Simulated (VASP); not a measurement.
# TaN (Fm-3m) in VASP: further runs

Runs on TaN. Level: LDA. Tasks: vibrations by perturbation theory, elastic constants.

All numbers are computed with VASP 6.6.1; they aren't measurements. Logs are shortened: lines on timing, memory, paths and dates and some standing lists are left out, and cuts for length are marked.

### Step 1. The cell of the first run

Symmetry: Fm-3m, No. 225, cubic system. The conventional cell has a = 4.378 Å, b = 4.378 Å, c = 4.378 Å, α = 90.00°, β = 90.00°, γ = 90.00°. Within 2.9 Å of Ta (site symmetry m-3m) lie 6 N at 2.19 Å. Within 2.9 Å of N (site symmetry m-3m) lie 6 Ta at 2.19 Å.

### Step 2. Vibrations by perturbation theory, LDA (10.49 Å³/atom)

INCAR reads:

```
SYSTEM = TaN
ALGO = Normal ; EDIFF = 1E-8
ENCUT = 520 ; GGA = CA
IBRION = 8 ; ISIF = 2
ISMEAR = -1 ; LASPH = .TRUE.
LCHARG = .FALSE. ; LREAL = .FALSE.
LWAVE = .FALSE. ; NELM = 100
NSW = 1 ; PREC = Accurate
SIGMA = 0.15
```

KPOINTS reads:

```
k-points
0
G
  16 16 16
  0 0 0
```

POSCAR reads:

```
TaN
1.0
    0.0000000000      2.1891178612      2.1891178612
    2.1891178612      0.0000000000      2.1891178612
    2.1891178612      2.1891178612      0.0000000000
Ta N
1 1
Direct
    0.5000000000      0.5000000000      0.5000000000
    0.0000000000      0.0000000000      0.0000000000
```

Potentials or basis: VASP PAW LDA potentials, release 64 (Ta_pv, N).

Command:

```
> cat potpaw_LDA.64/Ta_pv/POTCAR potpaw_LDA.64/N/POTCAR > POTCAR
> mpirun -np 1 vasp_std > vasp.out
```

OUTCAR:

```text
SYSTEM = TaN
   EDIFF = 1E-8
   ENCUT = 520
   GGA = CA
   IBRION = 8
   ISIF = 2
   ISMEAR = -1
   LASPH = .TRUE.
   LREAL = .FALSE.
   NELM = 100
   NSW = 1
   PREC = Accurate

 ion  position               nearest neighbor table
   1  0.500  0.500  0.500-   2 2.19   2 2.19   2 2.19   2 2.19   2 2.19   2 2.19
   2  0.000  0.000  0.000-   1 2.19   1 2.19   1 2.19   1 2.19   1 2.19   1 2.19

  LATTYP: Found a face centered cubic cell.
 ALAT       =     4.3782357224

  Lattice vectors:

 A1 = (   0.0000000000,   2.1891178612,   2.1891178612)
 A2 = (   2.1891178612,   0.0000000000,   2.1891178612)
 A3 = (   2.1891178612,   2.1891178612,   0.0000000000)

Analysis of symmetry for initial positions (statically):
=====================================================================
 Subroutine PRICEL returns:
 Original cell was already a primitive cell.

 Routine SETGRP: Setting up the symmetry group for a
 face centered cubic supercell.

 Subroutine GETGRP returns: Found 48 space group operations
 (whereof 48 operations were pure point group operations)
 out of a pool of 48 trial point group operations.

The static configuration has the point symmetry O_h .

Analysis of symmetry for dynamics (positions and initial velocities):
=====================================================================
 Subroutine PRICEL returns:
 Original cell was already a primitive cell.

 Routine SETGRP: Setting up the symmetry group for a
 face centered cubic supercell.

 Subroutine GETGRP returns: Found 48 space group operations
 (whereof 48 operations were pure point group operations)
 out of a pool of 48 trial point group operations.

The dynamic configuration has the point symmetry O_h .

 Subroutine INISYM returns: Found 48 space group operations
 (whereof 48 operations are pure point group operations),
 and found     1 'primitive' translations

----------------------------------------------------------------------------------------

                                     Primitive cell

  volume of cell :      20.9815

  direct lattice vectors                    reciprocal lattice vectors
     0.000000000  2.189117861  2.189117861    -0.228402504  0.228402504  0.228402504
     2.189117861  0.000000000  2.189117861     0.228402504 -0.228402504  0.228402504
     2.189117861  2.189117861  0.000000000     0.228402504  0.228402504 -0.228402504

  length of vectors
     3.095880169  3.095880169  3.095880169     0.395604741  0.395604741  0.395604741

  position of ions in fractional coordinates (direct lattice)
     0.500000000  0.500000000  0.500000000
     0.000000000  0.000000000  0.000000000

  ion indices of the primitive-cell ions
   primitive index   ion index
                 1           1
                 2           2

----------------------------------------------------------------------------------------

 KPOINTS: k-points

Automatic generation of k-mesh.
 Grid dimensions read from file:
 generate k-points for:   16   16   16

 Generating k-lattice:

  Cartesian coordinates                     Fractional coordinates (reciprocal lattice)
    -0.014275156  0.014275156  0.014275156     0.062500000  0.000000000  0.000000000
     0.014275156 -0.014275156  0.014275156     0.000000000  0.062500000  0.000000000
     0.014275156  0.014275156 -0.014275156     0.000000000  0.000000000  0.062500000

  Length of vectors
[... 84 lines left out ...]
   LEPSILON=     F    determine dielectric tensor
   LRPA    =     F    only Hartree local field effects (RPA)
 non-spin polarized calculation
  energy-cutoff  :      520.00
  volume of cell :       20.98
 maximum number of plane-waves:       588
   NGX = 11   NGY = 11   NGZ = 11

--------------------------------------- Ionic step        1  -------------------------------------------

 number of electron      16.0000003 magnetization

 Free energy of the ion-electron system (eV)
  ---------------------------------------------------
  ext. energy  EPLUGINS =         0.00000000
  ---------------------------------------------------
  free energy    TOTEN  =       -24.17351187 eV

  energy without entropy =      -24.11223176  energy(sigma->0) =      -24.14287181

 E-fermi :   9.5425     XC(G=0): -13.7338

 val. band max:        9.5331713297   @ k =  -0.2500   0.3750   0.1250
 cond. band min:       9.5509647381   @ k =  -0.3125   0.3125   0.1250
 fundamental gap:      0.0177934084
 Fermi energy:         9.5425040854

 k-point     1 :       0.0000    0.0000    0.0000
  band No.  band energies     occupation
      1     -25.9788      2.00000
      2     -25.9788      2.00000
      3     -25.9788      2.00000
      4      -9.1653      2.00000
      5       5.7447      2.00000
      6       5.7447      2.00000
      7       5.7447      2.00000
      8       7.3834      2.00000
      9       7.3834      2.00000
     10       7.3834      2.00000
     11       9.5534      0.96375
     12       9.5534      0.96375
[... 331 lines left out ...]
 k-point    24 :      -0.0625    0.0625    0.0000
  band No.  band energies     occupation
      1     -26.0691      2.00000
      2     -26.0026      2.00000
      3     -25.9810      2.00000
      4      -8.9052      2.00000
      5       4.5240      2.00000
      6       4.8193      2.00000
      7       5.1765      2.00000
      8       7.5607      2.00000
      9       7.8010      1.99998
     10       8.1065      1.99986
     11      10.0099      0.08493
     12      10.8771      0.00027

 [... further k-points ...]

------------------------ aborting loop because EDIFF is reached ----------------------------------------

  FORCE on cell =-STRESS in cart. coord.  units (eV):
  Direction    XX          YY          ZZ          XY          YZ          ZX
  --------------------------------------------------------------------------------------
  -------------------------------------------------------------------------------------
  Total       -0.6808833     -0.6808833     -0.6808833     -0.0000000     -0.0000000     -0.0000000
  in kB      -51.9931128    -51.9931128    -51.9931128     -0.0000000     -0.0000000     -0.0000000
  external PRESSURE =     -51.9931128 kB  Pullay stress =       0.0000000 kB

 VOLUME and BASIS-vectors are now :
 -----------------------------------------------------------------------------
  energy-cutoff  :      520.00
  volume of cell :       20.98
      direct lattice vectors                 reciprocal lattice vectors
     0.000000000  2.189117861  2.189117861    -0.228402504  0.228402504  0.228402504
     2.189117861  0.000000000  2.189117861     0.228402504 -0.228402504  0.228402504
     2.189117861  2.189117861  0.000000000     0.228402504  0.228402504 -0.228402504

 POSITION                                       TOTAL-FORCE (eV/Angst)
 -----------------------------------------------------------------------------------
      2.18912      2.18912      2.18912        -0.000000      0.000000     -0.000000
      0.00000      0.00000      0.00000         0.000000     -0.000000      0.000000
 -----------------------------------------------------------------------------------
    total drift:                                0.000000     -0.000000     -0.000000

  FREE ENERGIE OF THE ION-ELECTRON SYSTEM (eV)
  ---------------------------------------------------
  free  energy   TOTEN  =       -24.1735118661 eV

  energy  without entropy=      -24.1122317618  energy(sigma->0) =      -24.14287181

[... ionic steps 2 to 3 ...]

--------------------------------------- Ionic step        4  -------------------------------------------

------------------------ aborting loop because EDIFF is reached ----------------------------------------

[... ionic steps 5 to 6 ...]

--------------------------------------- Ionic step        7  -------------------------------------------

 Free energy of the ion-electron system (eV)
  ---------------------------------------------------
  ---------------------------------------------------
  free energy    TOTEN  =        -0.23093234 eV

  energy without entropy =       -0.23093234

------------------------ aborting loop because EDIFF is reached ----------------------------------------

 INTERNAL STRAIN TENSOR  FOR ION    2  DIRECTION 1   (eV/Angst):
 -----------------------------------------------------------------------------
     0.05310 -0.00000 -0.00000
     0.00000 -0.02454 -0.00000
    -0.00000 -0.00000 -0.02454

 INTERNAL STRAIN TENSOR FOR ION    2 for displacements in x,y,z  (eV/Angst):
          X           Y           Z          XY          YZ          ZX
  --------------------------------------------------------------------------------
  x     0.00000     0.00000     0.00000     0.00000     0.00000     0.00000
  y     0.00000     0.00000     0.00000     0.00000     0.00000     0.00000
  z     0.00000     0.00000     0.00000     0.00000     0.00000     0.00000

 SECOND DERIVATIVES (NOT SYMMETRIZED)
 ------------------------------------
               1X          1Y          1Z          2X          2Y          2Z
  1X    -7.733742    0.000000    0.000000    7.733742    0.000000    0.000000
  1Y     0.000000   -7.733742    0.000000    0.000000    7.733742    0.000000
  1Z     0.000000    0.000000   -7.733742    0.000000    0.000000    7.733742
  2X     7.735616    0.000000    0.000000   -7.735616    0.000000    0.000000
  2Y     0.000000    7.735616    0.000000    0.000000   -7.735616    0.000000
  2Z     0.000000    0.000000    7.735616    0.000000    0.000000   -7.735616

 Eigenvectors and eigenvalues of the dynamical matrix
 ----------------------------------------------------

   1 f  =   12.061421 THz    75.784145 2PiTHz  402.325706 cm-1    49.882008 meV
             X         Y         Z           dx          dy          dz
      2.189118  2.189118  2.189118    -0.232730    0.132813    0.000000
      0.000000  0.000000  0.000000     0.836763   -0.477520    0.000000
[... 21 lines left out ...]
   6 f/i=    0.000377 THz     0.002371 2PiTHz    0.012585 cm-1     0.001560 meV
             X         Y         Z           dx          dy          dz
      2.189118  2.189118  2.189118    -0.016721   -0.170780   -0.948025
      0.000000  0.000000  0.000000    -0.004651   -0.047499   -0.263676

--------------------------------------------------------------------------------------------------------

 ELASTIC MODULI CONTR FROM IONIC RELAXATION (kBar)
 Direction    XX          YY          ZZ          XY          YZ          ZX
 --------------------------------------------------------------------------------
 XX           0.0000      0.0000      0.0000      0.0000      0.0000      0.0000
 YY           0.0000      0.0000      0.0000      0.0000      0.0000      0.0000
 ZZ           0.0000      0.0000      0.0000      0.0000      0.0000      0.0000
 XY           0.0000      0.0000      0.0000      0.0000      0.0000      0.0000
 YZ           0.0000      0.0000      0.0000      0.0000      0.0000      0.0000
 ZX           0.0000      0.0000      0.0000      0.0000      0.0000      0.0000
 --------------------------------------------------------------------------------
```

Wall time 5.8 min (1 thread of Oxide Virtual Turin-like, shared host); peak memory 0.31 GiB.

Results:

| Item | Value |
| --- | --- |
| Highest phonon frequency at Γ | 402 cm⁻¹ |

Phonon frequencies in cm⁻¹ (negative: imaginary):
```csv
q point,frequencies
"(0.000, 0.000, 0.000)",0 0 0 402 402 402
```

Caveat: the cell stands under pressure or tension, which shifts response properties; spin-orbit coupling is left out, which moves the levels of the heavy elements.

### Step 3. Elastic constants, LDA

This run uses another cell than the first one, of 9.76 Å³/atom.

INCAR reads:

```
PREC = Accurate
ENCUT = 600
EDIFF = 1E-8
ISMEAR = -1
SIGMA = 0.15
LREAL = F
LASPH = T
NELM = 60
ALGO = Normal
ISIF = 3
LWAVE = F
LCHARG = T
IBRION = 6
NFREE = 2
POTIM = 0.015
NSW = 1
```

KPOINTS reads:

```
Automatic mesh
0
Gamma
  16 16 16
```

POSCAR reads:

```
TaN
1.0
    0.0000000000      2.1370986515      2.1370986515
    2.1370986515      0.0000000000      2.1370986515
    2.1370986515      2.1370986515      0.0000000000
Ta N
1 1
Direct
    0.5000000000      0.5000000000      0.5000000000
    0.0000000000      0.0000000000      0.0000000000
```

Potentials or basis: VASP PAW LDA potentials, release 64 (Ta_pv, N).

Command:

```
> cat potpaw_LDA.64/Ta_pv/POTCAR potpaw_LDA.64/N/POTCAR > POTCAR
> mpirun -np 1 vasp_std > vasp.out
```

Run time: 36 min. Hardware: 1 thread of Oxide Virtual Turin-like, shared host; peak memory 0.6 GiB.

It converged, with:

- Elastic constants C11, C12, C44: 1058, 189, 71 GPa
- Voigt bulk modulus: 479 GPa
- Highest phonon frequency at Γ: 495 cm⁻¹

Phonon frequencies in cm⁻¹ (negative: imaginary):
```csv
q point,frequencies
"(0.000, 0.000, 0.000)",0 0 0 495 495 495
```

Elastic tensor in Voigt notation (GPa, in the Cartesian axes of the cell as first typed):
```
1058  189  189    0    0    0
 189 1058  189    0    0    0
 189  189 1058    0    0    0
   0    0    0   71    0    0
   0    0    0    0   71    0
   0    0    0    0    0   71
```

Clamped-ion elastic tensor (GPa):
```
1058  189  189    0    0    0
 189 1058  189    0    0    0
 189  189 1058    0    0    0
   0    0    0   71    0    0
   0    0    0    0   71    0
   0    0    0    0    0   71
```

Note on the elastic constants: the cell is under a pressure of 24.5 GPa, the mean of the first three numbers on OUTCAR's first "in kB" line. That line isn't among those quoted here. VASP's IBRION = 6 tables leave the pressure out of the nine constants of the upper-left block (C11, C12, …, C33). This is a convention, and it matters only for a stressed cell: the moduli and the test of stability need the slopes of stress against strain, which include it. So 24.5 GPa was added to those nine, and the others, such as C44, are unchanged. That makes C11 1058 GPa in place of 1034, and the Voigt bulk modulus 479 GPa in place of 455.

Caveat: the cell is under stress, which shifts elastic constants; spin-orbit coupling is left out, which moves the levels of the heavy elements.

### Step 4. Elastic constants, LDA

This run uses another cell than the first one, of 10.00 Å³/atom.

INCAR reads:

```
SYSTEM = TaN
  ALGO = Normal
  EDIFF = 1E-8
  ENCUT = 600
  GGA = CA
  IBRION = 6
  ISIF = 3
  ISMEAR = -1
  LASPH = .TRUE.
  LCHARG = .FALSE.
  LREAL = .FALSE.
  LWAVE = .FALSE.
  NELM = 80
  NFREE = 2
  NSW = 1
  POTIM = 0.015
  PREC = Accurate
  SIGMA = 0.15
```

KPOINTS reads:

```
k-points
0
G
  16 16 16
  0 0 0
```

POSCAR reads:

```
TaN
1.0
    0.0000000000      2.1547769824      2.1547769824
    2.1547769824      0.0000000000      2.1547769824
    2.1547769824      2.1547769824      0.0000000000
Ta N
1 1
Direct
    0.5000000000      0.5000000000      0.5000000000
    0.0000000000      0.0000000000      0.0000000000
```

Command:

```
> cat potpaw_LDA.64/Ta_pv/POTCAR potpaw_LDA.64/N/POTCAR > POTCAR
> mpirun -np 1 vasp_std > vasp.out
```

Run time: 30 min. Hardware: 1 thread of Oxide Virtual Turin-like, shared host; peak memory 0.62 GiB.

The run converged. Its results:

```
Elastic constants C11, C12, C44 : 948, 173, 68 GPa
Voigt bulk modulus              : 432 GPa
Highest phonon frequency at Γ   : 463 cm⁻¹
```

Phonon frequencies in cm⁻¹ (negative: imaginary):
```
              q point        frequencies
(0.000, 0.000, 0.000)  0 0 0 463 463 463
```

Elastic tensor in Voigt notation (GPa, in the Cartesian axes of the cell as first typed):
```
948 173 173   0   0   0
173 948 173   0   0   0
173 173 948   0   0   0
  0   0   0  68   0   0
  0   0   0   0  68   0
  0   0   0   0   0  68
```

Clamped-ion elastic tensor (GPa):
```
948 173 173   0   0   0
173 948 173   0   0   0
173 173 948   0   0   0
  0   0   0  68   0   0
  0   0   0   0  68   0
  0   0   0   0   0  68
```

Note on the elastic constants: here the cell is under a pressure of 13.3 GPa, so 13.3 GPa was added to the nine constants of the upper-left block (C11, C12, …, C33). That makes C11 948 GPa in place of 935, and the Voigt bulk modulus 432 GPa in place of 418.

Caveat: the cell is under stress, which shifts elastic constants; spin-orbit coupling is left out, which moves the levels of the heavy elements.

Refining the calculation:

The output of the VASP runs behind these results holds a warning:

```
Your highest band is occupied at some k-points! Unless you are
performing a calculation for an insulator or semiconductor, without
unoccupied bands, you have included TOO FEW BANDS!! Please increase
the parameter NBANDS in file INCAR to ensure that the highest band
is unoccupied at all k-points. It is always recommended to include
a few unoccupied bands to accelerate the convergence of
molecular-dynamics runs (even for insulators or semiconductors),
since the presence of unoccupied bands improves wavefunction
prediction and helps to suppress 'band-crossings'.
```

With so few bands the highest one wasn't always empty. A run without an empty band can't tell whether further states should be occupied, and if they should, its results are off.

Each run in the table below was done again with the change shown and all else as before. The warning no longer appears.

| run | change | quantity | first run | second run |
| --- | --- | --- | --- | --- |
| TaN, LDA, 16×16×16 mesh, input cell of 10.49 Å³ per atom | NBANDS default → 18 | highest mode of the calculated cell (cm⁻¹) | 402 | 402 |
| TaN, LDA, 16×16×16 mesh, input cell of 10.00 Å³ per atom | NBANDS default → 18 | highest mode of the calculated cell (cm⁻¹) | 463 | 463 |
| TaN, LDA, 16×16×16 mesh, input cell of 9.76 Å³ per atom | NBANDS default → 18 | highest mode of the calculated cell (cm⁻¹) | 495 | 495 |

The values in the table hardly move, which could only be known by checking.

All runs used VASP 6.6.1, the later ones in a build with local bug fixes. The second runs took 157 s to 16 min each on one core of an Intel Xeon, on a shared host.
